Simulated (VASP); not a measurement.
A run of VASP 6.6.1 is set up as follows.

The input POSCAR:

```
ZrS
1.0
    0.0000000000      2.6250000000      2.6250000000
    2.6250000000      0.0000000000      2.6250000000
    2.6250000000      2.6250000000      0.0000000000
Zr S
1 1
Direct
    0.0000000000      0.0000000000      0.0000000000
    0.5000000000      0.5000000000      0.5000000000
```

INCAR.step1

```
SYSTEM = ZrS
ALGO = Normal
EDIFF = 1E-5
EDIFFG = -0.005
ENCUT = 550
GGA = PE
GGA_COMPAT = .FALSE.
IBRION = 2
ISIF = 3
ISMEAR = 0
LASPH = .TRUE.
LCHARG = .FALSE.
LREAL = .FALSE.
LWAVE = .TRUE.
NELM = 120
NELMIN = 4
NSW = 100
PREC = Accurate
SIGMA = 0.3
```

INCAR.step2

```
SYSTEM = ZrS
ALGO = Normal
EDIFF = 1E-7
EDIFFG = -0.01
ENCUT = 550
GGA_COMPAT = .FALSE.
IBRION = 2
ISIF = 8
ISMEAR = 0
ISTART = 1
LASPH = .TRUE.
LCHARG = .FALSE.
LMIXTAU = .TRUE.
LREAL = .FALSE.
LWAVE = .FALSE.
METAGGA = R2SCAN
NELM = 120
NELMIN = 4
NSW = 80
PREC = Accurate
SIGMA = 0.3
```

KPOINTS

```
k-points
0
G
  4 4 4
  0 0 0
```

Potentials or basis: VASP PAW PBE potentials, release 64 (Zr_sv, S).

Command:

```bash
$ cat potpaw_PBE.64/Zr_sv/POTCAR potpaw_PBE.64/S/POTCAR > POTCAR
$ cp INCAR.step1 INCAR
$ mpirun -np 1 vasp_std > vasp.out
$ cp INCAR.step2 INCAR
$ mpirun -np 1 vasp_std > vasp.out
```

(1) Estimate the relaxed volume.

(2) Estimate the space group after relaxing (to 0.1 Å).

(3) Predict the relaxed cell.

Results:

(1) 17.81 Å³/atom.

(2) Fm-3m (No. 225).

(3) a = 3.693 Å, b = 3.693 Å, c = 3.693 Å, α = 60.00°, β = 60.00°, γ = 60.00°.

Caveat: the k points lie up to 0.52 Å⁻¹ apart in the final cell; the highest band isn't always empty, so the run may have too few bands; the PAW data sets were made with another functional, which shifts forces and pressure a little.

Time and hardware: the r2SCAN cell relaxation behind this (2 atoms in its input) took 62 s (wall time) on one MPI rank of Intel Xeon Platinum 8488C (Sapphire Rapids). The host was shared with other jobs.

A second look at the settings:

The output of the VASP run above holds a warning:

```
Your highest band is occupied at some k-points! Unless you are
performing a calculation for an insulator or semiconductor, without
unoccupied bands, you have included TOO FEW BANDS!! Please increase
the parameter NBANDS in file INCAR to ensure that the highest band
is unoccupied at all k-points. It is always recommended to include
a few unoccupied bands to accelerate the convergence of
molecular-dynamics runs (even for insulators or semiconductors),
since the presence of unoccupied bands improves wavefunction
prediction and helps to suppress 'band-crossings'.
```

With 13 bands the highest one wasn't always empty. A run without an empty band can't tell whether further states should be occupied, and if they should, its results are off.

So the calculation was run again with this line in the INCAR, all else as before:

```
NBANDS = 19
```

The warning no longer appears.

|  | first run | second run |
| --- | --- | --- |
| relaxed volume per atom (Å³) | 17.81 | 17.81 |
| relaxed length of the first cell vector (Å) | 3.693 | 3.693 |

Here the values hardly move, which could only be known by checking.

Both runs used VASP 6.6.1, the later one in a build with local bug fixes. The second took 60 s on one core of an Intel Xeon 6975P-C, on a shared host.
